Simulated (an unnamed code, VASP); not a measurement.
# AlAs: VASP beside the unnamed code, part 2 of 2

One calculation is typed for both programs; each brings its own data sets. How far apart do they land? The cell is taken from a series of runs on this material, whose earlier steps may have relaxed, scaled, displaced or heated it; both programs get it as it stands.

VASP 6.6.1 and the unnamed code.

So far: The structure; the unnamed code: zone-centre phonons, PBE.

### Step 3. VASP: zone-centre phonons, PBE

Level of this step: PBE; plane waves and PAW (Al, As) (VASP).

The same cell, functional and mesh now go to VASP, with its own data sets.

Lines of VASP's logs that name or quote its potential files are left out.

INCAR

```
SYSTEM = AlAs
PREC = Accurate
ENCUT = 500
EDIFF = 1E-08
NELM = 120
ISMEAR = 0
SIGMA = 0.01
LREAL = .FALSE.
ALGO = Normal
GGA = PE
NBANDS = 10
LORBIT = 11
LWAVE = .FALSE.
LCHARG = .FALSE.
ISIF = 2
IBRION = 8
LEPSILON = .TRUE.
LASPH = .TRUE.
GGA_COMPAT = .FALSE.
EFERMI = MIDGAP
```

POSCAR

```
AlAs
1.0
    0.0000000000      2.8304000000      2.8304000000
    2.8304000000      0.0000000000      2.8304000000
    2.8304000000      2.8304000000      0.0000000000
Al As
1 1
Direct
    0.0000000000      0.0000000000      0.0000000000
    0.7500000000      0.7500000000      0.7500000000
```

KPOINTS

```
Automatic mesh
0
Gamma
4 4 4
0 0 0
```

The projector-augmented-wave data sets are Al and As (PBE family, release 64).

Launch:

```console
$ mpirun -np 1 vasp_std
```

Numbers of over 12 decimals in the logs are rounded to 6 here.

The log of the run:

```text
[banner, memory and clock lines left out]
running    1 mpi-ranks, on    1 nodes
 distrk:  each k-point on    1 cores,    1 groups
 distr:  one band on    1 cores,    1 groups

 POSCAR found type information on POSCAR AlAs
 POSCAR found :  2 types and       2 ions
 LDA part: xc-table for (Slater+PW92), standard interpolation
 POSCAR, INCAR and KPOINTS ok, starting setup
 FFT: planning ... GRIDC
 FFT: planning ... GRID_SOFT
 FFT: planning ... GRID
 WAVECAR not read
 entering main loop
       N       E                     dE             d eps       ncg     rms          rms(c)
DAV:   1     0.149841266448E+02    0.14984E+02   -0.30227E+03   160   0.582E+02
DAV:   2    -0.860253310889E+01   -0.23587E+02   -0.22954E+02   222   0.894E+01
DAV:   3    -0.949742490530E+01   -0.89489E+00   -0.89140E+00   210   0.185E+01
[... 10 lines left out ...]
DAV:  14    -0.925774213128E+01    0.14658E-07   -0.35316E-08   184   0.973E-04    0.530E-04
DAV:  15    -0.925774214320E+01   -0.11926E-07   -0.36024E-09   102   0.301E-04    0.143E-04
DAV:  16    -0.925774214571E+01   -0.25095E-08   -0.40217E-10   102   0.126E-04
   1 F= -.92577421E+01 E0= -.92577421E+01  d E =0.000000E+00
 Linear response reoptimize wavefunctions to high precision
DAV:   1    -0.925774214669E+01   -0.97521E-09   -0.10297E-10   108   0.596E-05
DAV:   2    -0.925774214679E+01   -0.10164E-09   -0.18005E-11    94   0.273E-05
DAV:   3    -0.925774214671E+01    0.82935E-10   -0.43665E-12    94   0.128E-05
 Linear response G [H, r] |phi>, progress :
  Direction:   1
       N       E                     dE             d eps       ncg     rms
RMM:   1    -0.492733219407E+02   -0.49273E+02   -0.58847E+00   382   0.448E+01
RMM:   2    -0.433471120760E+02    0.59262E+01   -0.35190E+00   268   0.116E+01
RMM:   3    -0.433556244124E+02   -0.85123E-02   -0.64519E-02   273   0.161E+00
RMM:   4    -0.433561116099E+02   -0.48720E-03   -0.14276E-03   282   0.271E-01
RMM:   5    -0.433561345259E+02   -0.22916E-04   -0.61319E-05   276   0.537E-02
RMM:   6    -0.433561355807E+02   -0.10548E-05   -0.20629E-06   291   0.122E-02
RMM:   7    -0.433561357055E+02   -0.12485E-06    0.58014E-06   283   0.289E-03
RMM:   8    -0.433561356991E+02    0.64701E-08    0.14387E-05   300   0.748E-04
RMM:   9    -0.433561357209E+02   -0.21784E-07    0.19526E-07   247   0.225E-04
RMM:  10    -0.433561358818E+02   -0.16092E-06   -0.21799E-06   187   0.915E-05
RMM:  11    -0.433561358804E+02    0.13849E-08   -0.23586E-06   146   0.588E-05
RMM:  12    -0.433561358812E+02   -0.78025E-09   -0.36243E-06   132   0.558E-05
RMM:  13    -0.433561358803E+02    0.85340E-09   -0.88099E-06   114   0.559E-05
RMM:  14    -0.433561358808E+02   -0.50013E-09   -0.94473E-06   114   0.561E-05
 Linear response G [H, r] |phi>, progress :
  Direction:   2
       N       E                     dE             d eps       ncg     rms
RMM:   1    -0.500519076808E+02   -0.50052E+02   -0.27198E+01   380   0.443E+01
RMM:   2    -0.435427324218E+02    0.65092E+01   -0.30809E+00   269   0.110E+01
RMM:   3    -0.435559957767E+02   -0.13263E-01   -0.55753E-02   270   0.151E+00
RMM:   4    -0.435564321704E+02   -0.43639E-03   -0.13280E-03   284   0.262E-01
RMM:   5    -0.435564535903E+02   -0.21420E-04   -0.58101E-05   274   0.519E-02
RMM:   6    -0.435564545938E+02   -0.10035E-05   -0.51200E-06   289   0.118E-02
RMM:   7    -0.435564547240E+02   -0.13016E-06   -0.15615E-05   281   0.278E-03
RMM:   8    -0.435564547151E+02    0.89328E-08   -0.59853E-05   288   0.734E-04
RMM:   9    -0.435564546208E+02    0.94248E-07   -0.62935E-07   250   0.192E-04
RMM:  10    -0.435564545270E+02    0.93816E-07   -0.28571E-06   175   0.759E-05
RMM:  11    -0.435564545270E+02    0.51109E-10   -0.70024E-07   143   0.502E-05
RMM:  12    -0.435564545269E+02    0.41396E-10   -0.50213E-08   134   0.482E-05
 Linear response G [H, r] |phi>, progress :
  Direction:   3
       N       E                     dE             d eps       ncg     rms
RMM:   1    -0.268512826977E+02   -0.26851E+02    0.19823E+02   368   0.420E+01
RMM:   2    -0.264926929594E+02    0.35859E+00   -0.24856E+00   264   0.904E+00
[...]
RMM:  10    -0.264992319102E+02   -0.12887E-06    0.53069E-06   183   0.951E-05
RMM:  11    -0.264992319062E+02    0.39497E-08    0.15229E-06   152   0.635E-05
RMM:  12    -0.264992319063E+02   -0.89177E-10    0.36283E-09   143   0.607E-05
 Linear response to external field (no local field effect), progress :
  Direction:   1
[...]
RMM:   7    -0.200537068136E+01   -0.20789E-02   -0.37211E-05   585   0.348E-02    0.236E-03
RMM:   8    -0.200540183817E+01   -0.31157E-04   -0.22762E-06   632   0.504E-03    0.769E-04
RMM:   9    -0.200540521247E+01   -0.33743E-05   -0.28089E-07   602   0.240E-03    0.163E-04
RMM:  10    -0.200540842671E+01   -0.32142E-05   -0.36902E-07   638   0.371E-04    0.121E-04
RMM:  11    -0.200540569248E+01    0.27342E-05   -0.36445E-07   546   0.174E-04    0.296E-05
RMM:  12    -0.200540525958E+01    0.43290E-06    0.88683E-11   345   0.352E-05    0.196E-05
RMM:  13    -0.200540463956E+01    0.62002E-06    0.71224E-11   233   0.324E-05    0.971E-07
 change of polarisation eV/A/(eV/A) component  1 :     3.640     1.344     0.323
 dielectric tensor                  component  1 :    15.525     5.362     1.290
 Linear response to external field, progress :
  Direction:   2
       N       E                     dE             d eps       ncg     rms          rms(c)
RMM:   1    -0.180631534798E+01   -0.18063E+01   -0.90531E+00   785   0.366E+00
RMM:   2    -0.189142920131E+01   -0.85114E-01   -0.18474E-02   593   0.640E-01    0.184E+00
RMM:   3    -0.186236005223E+01    0.29069E-01   -0.33628E-02   585   0.879E-01    0.107E+00
[... 5 lines left out ...]
RMM:   9    -0.200540674169E+01   -0.35549E-05   -0.81701E-07   600   0.240E-03    0.160E-04
RMM:  10    -0.200540965385E+01   -0.29122E-05   -0.19284E-06   641   0.370E-04    0.121E-04
RMM:  11    -0.200540678499E+01    0.28689E-05   -0.86213E-09   542   0.173E-04    0.296E-05
RMM:  12    -0.200540638479E+01    0.40020E-06    0.50340E-11   344   0.356E-05    0.194E-05
RMM:  13    -0.200540577609E+01    0.60871E-06    0.76453E-11   233   0.328E-05    0.124E-06
 change of polarisation eV/A/(eV/A) component  2 :     1.344     3.640     0.318
 dielectric tensor                  component  2 :     5.361    15.525     1.268
 Linear response to external field, progress :
  Direction:   3
       N       E                     dE             d eps       ncg     rms          rms(c)
RMM:   1    -0.181526839060E+01   -0.18153E+01   -0.91427E+00   780   0.365E+00
RMM:   2    -0.189145229299E+01   -0.76184E-01   -0.17816E-02   595   0.636E-01    0.184E+00
RMM:   3    -0.186237596596E+01    0.29076E-01   -0.33169E-02   588   0.876E-01    0.107E+00
RMM:   4    -0.196905411683E+01   -0.10668E+00   -0.43286E-02   579   0.109E+00    0.182E-01
RMM:   5    -0.200189566469E+01   -0.32842E-01   -0.19810E-03   590   0.271E-01    0.342E-02
RMM:   6    -0.200330398338E+01   -0.14083E-02   -0.91141E-05   609   0.471E-02    0.189E-02
RMM:   7    -0.200536683009E+01   -0.20628E-02   -0.37268E-05   583   0.348E-02    0.235E-03
RMM:   8    -0.200540188285E+01   -0.35053E-04   -0.23002E-06   632   0.502E-03    0.775E-04
RMM:   9    -0.200540745323E+01   -0.55704E-05   -0.54557E-07   600   0.241E-03    0.156E-04
RMM:  10    -0.200540987450E+01   -0.24213E-05   -0.12100E-06   628   0.367E-04    0.122E-04
RMM:  11    -0.200540671886E+01    0.31556E-05   -0.79114E-07   547   0.176E-04    0.293E-05
RMM:  12    -0.200540638024E+01    0.33862E-06    0.21232E-11   352   0.352E-05    0.198E-05
RMM:  13    -0.200540575689E+01    0.62335E-06   -0.12034E-12   225   0.322E-05    0.796E-07
 change of polarisation eV/A/(eV/A) component  3 :     1.034     0.634     3.640
 dielectric tensor                  component  3 :     4.124     2.529    15.525
 Linear response DOF=           2
 Linear response progress:
  Degree of freedom:   1/  2
       N       E                     dE             d eps       ncg     rms          rms(c)
RMM:   1    -0.700271815254E-02   -0.70027E-02    0.20004E-03   830   0.543E-01
RMM:   2    -0.602585909459E-02    0.97686E-03   -0.88621E-04   570   0.135E-01    0.474E-02
RMM:   3    -0.592699702624E-02    0.98862E-04   -0.65536E-05   601   0.315E-02    0.299E-02
RMM:   4    -0.588733719140E-02    0.39660E-04   -0.13928E-04   577   0.319E-02    0.244E-03
RMM:   5    -0.586486789180E-02    0.22469E-04   -0.13142E-05   605   0.435E-03    0.961E-04
RMM:   6    -0.585835317501E-02    0.65147E-05   -0.28967E-06   618   0.172E-03    0.366E-04
RMM:   7    -0.585749419771E-02    0.85898E-06   -0.66083E-07   602   0.542E-04    0.103E-04
RMM:   8    -0.585727290110E-02    0.22130E-06    0.58394E-08   623   0.149E-04    0.346E-05
RMM:   9    -0.585725341174E-02    0.19489E-07    0.16248E-07   618   0.524E-05    0.597E-06
RMM:  10    -0.585725301118E-02    0.40056E-09   -0.69531E-08   643   0.142E-05    0.248E-06
 first order change of Fermi-energy   0.92768E+00
 force on displaced ion       1 direction 1 :  -9.588   0.000   0.000
 Born effective charge ion    1 direction 1 :   1.816   0.000   0.000
 Linear response progress:
  Degree of freedom:   2/  2
       N       E                     dE             d eps       ncg     rms          rms(c)
RMM:   1    -0.448325946504E-01   -0.44833E-01    0.87301E-02   783   0.116E+00
RMM:   2    -0.451943719394E-01   -0.36178E-03   -0.12691E-03   587   0.188E-01    0.889E-02
RMM:   3    -0.453916823851E-01   -0.19731E-03   -0.18078E-04   597   0.428E-02    0.515E-02
RMM:   4    -0.459008805322E-01   -0.50920E-03   -0.15266E-04   599   0.414E-02    0.686E-03
RMM:   5    -0.458939471624E-01    0.69334E-05   -0.15028E-05   614   0.859E-03    0.238E-03
RMM:   6    -0.458862886049E-01    0.76586E-05    0.17669E-07   641   0.114E-03    0.148E-03
RMM:   7    -0.458823420589E-01    0.39465E-05   -0.18910E-07   612   0.974E-04    0.950E-05
RMM:   8    -0.458824744953E-01   -0.13244E-06   -0.11867E-07   644   0.177E-04    0.603E-05
RMM:   9    -0.458826593585E-01   -0.18486E-06   -0.15781E-08   628   0.782E-05    0.975E-06
RMM:  10    -0.458826737805E-01   -0.14422E-07   -0.33326E-09   656   0.115E-05    0.590E-06
RMM:  11    -0.458826829123E-01   -0.91318E-08   -0.13179E-09   622   0.526E-06    0.128E-06
 first order change of Fermi-energy  -0.92739E+00
 force on displaced ion       2 direction 1 :  -9.585   0.000   0.000
 Born effective charge ion    2 direction 1 :  -3.447   0.000   0.000
 Born effective charges drift removed
 Linear response finished
```

Hardware: 1 MPI rank of AMD EPYC 9R14 (Zen 4), shared host.

Parts of OUTCAR (step 3):

```text
ion  position               nearest neighbor table
   1  0.000  0.000  0.000-   2 2.45   2 2.45   2 2.45   2 2.45
   2  0.750  0.750  0.750-   1 2.45   1 2.45   1 2.45   1 2.45

  LATTYP: Found a face centered cubic cell.
 ALAT       =     5.6608000000

 Subroutine GETGRP returns: Found 24 space group operations
 (whereof 24 operations were pure point group operations)

The static configuration has the point symmetry T_d .

 Found      8 irreducible k-points:

   k-points           NKPTS =      8   k-points in BZ     NKDIM =      8   number of bands    NBANDS=     10

   dimension x,y,z NGX =    30 NGY =   30 NGZ =   30
   dimension x,y,z NGXF=    60 NGYF=   60 NGZF=   60

   ENCUT  =  500.0 eV  36.75 Ry    6.06 a.u.   7.30  7.30  7.30*2*pi/ulx,y,z

   NELECT =       8.0000    total number of electrons

 k-points in reciprocal lattice and weights: Automatic mesh
   0.00000000  0.00000000  0.00000000       0.016
   0.25000000  0.00000000  0.00000000       0.125
   0.50000000  0.00000000  0.00000000       0.062
   0.25000000  0.25000000  0.00000000       0.094
   0.50000000  0.25000000  0.00000000       0.375
  -0.25000000  0.25000000  0.00000000       0.188
   0.50000000  0.50000000  0.00000000       0.047
  -0.25000000  0.50000000  0.25000000       0.094

 average (electrostatic) potential at core
       1 -76.1932       2 -49.4770

  Total        0.8681513      0.8681513      0.8681513      0.0000000      0.0000000      0.0000000
  in kB       30.6713258     30.6713258     30.6713258      0.0000000      0.0000000      0.0000000
  external PRESSURE =      30.6713258 kB  Pullay stress =       0.0000000 kB

  energy-cutoff  :      500.00
  volume of cell :       45.35
      direct lattice vectors                 reciprocal lattice vectors
     0.000000000  2.830400000  2.830400000    -0.176653477  0.176653477  0.176653477
     2.830400000  0.000000000  2.830400000     0.176653477 -0.176653477  0.176653477
     2.830400000  2.830400000  0.000000000     0.176653477  0.176653477 -0.176653477

 POSITION                                       TOTAL-FORCE (eV/Angst)
 -----------------------------------------------------------------------------------
      0.00000      0.00000      0.00000         0.000000      0.000000      0.000000
      4.24560      4.24560      4.24560        -0.000000     -0.000000     -0.000000
 -----------------------------------------------------------------------------------
    total drift:                                0.000000      0.000000      0.000000

 MACROSCOPIC STATIC DIELECTRIC TENSOR (including local field effects in DFT)
 ------------------------------------------------------
          15.525457     0.000000     0.000000
           0.000000    15.525457    -0.000000
          -0.000000     0.000000    15.525457
 ------------------------------------------------------

 PIEZOELECTRIC TENSOR (including local field effects)  for field in x, y, z        (C/m^2)
          XX          YY          ZZ          XY          YZ          ZX
  --------------------------------------------------------------------------------
  x     0.00000    -0.00000    -0.00000     0.00000     0.79563     0.00000
  y    -0.00000     0.00000     0.00000     0.00000    -0.00000     0.79563
  z     0.00000     0.00000     0.00000     0.79563     0.00000     0.00000

 BORN EFFECTIVE CHARGES (including local field effects) (in |e|, cummulative output)
 ---------------------------------------------------------------------------------
 ion    1
    1     2.63453     0.00000     0.00000
    2     0.00000     2.63453     0.00000
    3     0.00000     0.00000     2.63453
 ion    2
    1    -2.63453     0.00000     0.00000
    2    -0.00000    -2.63453    -0.00000
    3    -0.00000    -0.00000    -2.63453

 Eigenvectors and eigenvalues of the dynamical matrix
 ----------------------------------------------------

   1 f  =   10.868289 THz    68.287471 2PiTHz  362.527085 cm-1    44.947610 meV
             X         Y         Z           dx          dy          dz
      0.000000  0.000000  0.000000     0.050413    0.143750   -0.843861
      4.245600  4.245600  4.245600    -0.030247   -0.086247    0.506299

   2 f  =   10.868289 THz    68.287471 2PiTHz  362.527085 cm-1    44.947610 meV
             X         Y         Z           dx          dy          dz
      0.000000  0.000000  0.000000     0.565978    0.628591    0.140891
      4.245600  4.245600  4.245600    -0.339575   -0.377142   -0.084532

   3 f  =   10.868289 THz    68.287471 2PiTHz  362.527085 cm-1    44.947610 meV
             X         Y         Z           dx          dy          dz
      0.000000  0.000000  0.000000     0.642211   -0.565258   -0.057924
      4.245600  4.245600  4.245600    -0.385314    0.339143    0.034753

   4 f/i=    0.000972 THz     0.006104 2PiTHz    0.032407 cm-1     0.004018 meV
             X         Y         Z           dx          dy          dz
      0.000000  0.000000  0.000000     0.250491    0.437625    0.102131
      4.245600  4.245600  4.245600     0.417500    0.729400    0.170225

   5 f/i=    0.000972 THz     0.006104 2PiTHz    0.032407 cm-1     0.004018 meV
             X         Y         Z           dx          dy          dz
      0.000000  0.000000  0.000000    -0.447533    0.232327    0.102131
      4.245600  4.245600  4.245600    -0.745914    0.387225    0.170225

   6 f/i=    0.000972 THz     0.006104 2PiTHz    0.032407 cm-1     0.004018 meV
             X         Y         Z           dx          dy          dz
      0.000000  0.000000  0.000000     0.040754   -0.138567    0.493792
      4.245600  4.245600  4.245600     0.067926   -0.230952    0.823016

 MACROSCOPIC STATIC DIELECTRIC TENSOR IONIC CONTRIBUTION
 ------------------------------------------------------
           2.888953     0.000000    -0.000000
           0.000000     2.888953     0.000000
          -0.000000     0.000000     2.888953
 ------------------------------------------------------

 ELASTIC MODULI CONTR FROM IONIC RELAXATION (kBar)
 Direction    XX          YY          ZZ          XY          YZ          ZX
 --------------------------------------------------------------------------------
 XX          -0.0000      0.0000      0.0000     -0.0000      0.0000      0.0000
 YY           0.0000     -0.0000      0.0000     -0.0000     -0.0000     -0.0000
 ZZ           0.0000      0.0000     -0.0000      0.0000     -0.0000      0.0000
 XY          -0.0000     -0.0000      0.0000   -234.3949      0.0000     -0.0000
 YZ           0.0000     -0.0000     -0.0000      0.0000   -234.3949     -0.0000
 ZX           0.0000     -0.0000      0.0000     -0.0000     -0.0000   -234.3949
 --------------------------------------------------------------------------------

 PIEZOELECTRIC TENSOR IONIC CONTR  for field in x, y, z        (C/m^2)
          XX          YY          ZZ          XY          YZ          ZX
  --------------------------------------------------------------------------------
  x     0.00000    -0.00000    -0.00000     0.00000    -0.77431    -0.00000
  y     0.00000    -0.00000     0.00000    -0.00000    -0.00000    -0.77431
  z    -0.00000    -0.00000     0.00000    -0.77431     0.00000    -0.00000
```

The dielectric response converges more slowly with the mesh than energies do, so tensor and charges may still move on a finer one.

### Step 4. Comparison

Known differences besides the potentials themselves: fixed occupations in the unnamed code, narrow Gaussian smearing in VASP; the data sets hold 18 valence electrons in the unnamed code (on its NC files) and 8 in VASP; the cutoff is 1142.88 eV in the unnamed code and 500 eV in VASP. Total energies have different zeros and are not compared.

Compared:

```
                                     quantity  unnamed  VASP  difference
                                        ε∞ xx    7.83  15.53    -49.55 %
                                        ε∞ yy    7.83  15.53    -49.55 %
                                        ε∞ zz    7.83  15.53    -49.55 %
Born charge of Al1 (mean of the diagonal) (e)    2.11   2.63       -0.52
Born charge of As2 (mean of the diagonal) (e)   -2.11  -2.63       +0.52
                   optical mode 1 to 3 (cm⁻¹)   361.6  362.5     -0.26 %
```

Modes are paired by rising frequency, not by their patterns, so a pair may set unlike modes beside each other; they are those without the splitting of longitudinal modes.

### Step 5. Results

| Property | Result |
| --- | --- |
| difference in ε∞ xx (zone-centre phonons, PBE) | -50 % |

What this shows: The difference in ε∞ xx is -50 % (zone-centre phonons, PBE), beyond the 5 % picked in this series as the mark of a large difference. The data sets hold unlike numbers of valence electrons (18 in the unnamed code and 8 in VASP), so part of the differences may come from the potentials. What causes the difference of the zone-centre phonons, PBE pair stays open here. How closely two codes agree says nothing of how well the functional describes the real material.

### Correction: too coarse a k mesh for the dielectric tensor

The dielectric tensor of VASP's phonon run in step 3 comes from a 4×4×4 mesh. It converges far more slowly with the k mesh than the energy does, because the transitions with the least energy weigh most and often lie in a small part of the zone. VASP doesn't warn of that, so only denser meshes can show it.

The rerun has a denser mesh (without the modes, to save time). Changes to INCAR:

```diff
-IBRION = 8
```

KPOINTS:

```
Automatic mesh
0
Gamma
16 16 16
0 0 0
```

VASP rounds the bands to 16 for these ranks. The runs side by side:

| run | k mesh | ε∞ xx | Born charge xx of the first Al (e) | Born charge xx of the first As (e) |
| --- | --- | --- | --- | --- |
| first run | 4×4×4 | 15.525 | 2.635 | -2.635 |
| the same again | 4×4×4 | 15.525 | 2.635 | -2.635 |
| test | 6×6×6 | 10.943 | 2.233 | -2.233 |
| test | 8×8×8 | 9.777 | 2.146 | -2.146 |
| test | 12×12×12 | 9.341 | 2.121 | -2.121 |
| rerun | 16×16×16 | 9.300 | 2.120 | -2.120 |

The last two rows agree within 0.041 in ε∞ and 0.002 e, so these results are converged in this setting to about that. The first run was on 1 MPI rank of AMD EPYC 9R14 (Zen 4), shared host. The new runs used another build of VASP 6.6.1, on 16 MPI ranks of AMD EPYC (Zen 3) in a virtual machine, shared host.

ε∞ xx goes from 15.525 to 9.300 (-40.1 %), the Born charge xx of the first Al goes from 2.635 to 2.120 e (-19.5 %) and the Born charge xx of the first As goes from -2.635 to -2.120 e (-19.5 %). The new values replace the first ones. The other numbers above are still those of the first settings.

Beside the unnamed code, whose run is unchanged and keeps its own mesh (differences are the unnamed code less VASP):

| quantity | unnamed code | VASP, first | VASP, rerun | difference, first | difference, rerun |
| --- | --- | --- | --- | --- | --- |
| ε∞ xx | 7.833 | 15.525 | 9.300 | -7.693 | -1.467 |
| mean Born charge of the first Al (e) | 2.112 | 2.635 | 2.120 | -0.523 | -0.008 |
| mean Born charge of the first As (e) | -2.112 | -2.635 | -2.120 | +0.523 | +0.008 |

The rerun lies closer to the unnamed code in every row, so VASP's set-up was at least part of the first difference there.

[Lines on the potential files, build, host, timing and source positions are cut from VASP's logs without a mark.]

[Logs are printed without paths, hosts, clocks, repeated set-up lines and the standing remarks that a program may print on its own settings, such as how far it seeks lower states.]

[Hosts, paths, dates, database ids (printed as entryN), source tags and the programs' standing remarks are cut or masked in the printed files.]

[VASP runs that did not converge can be left out without a line of their own.]
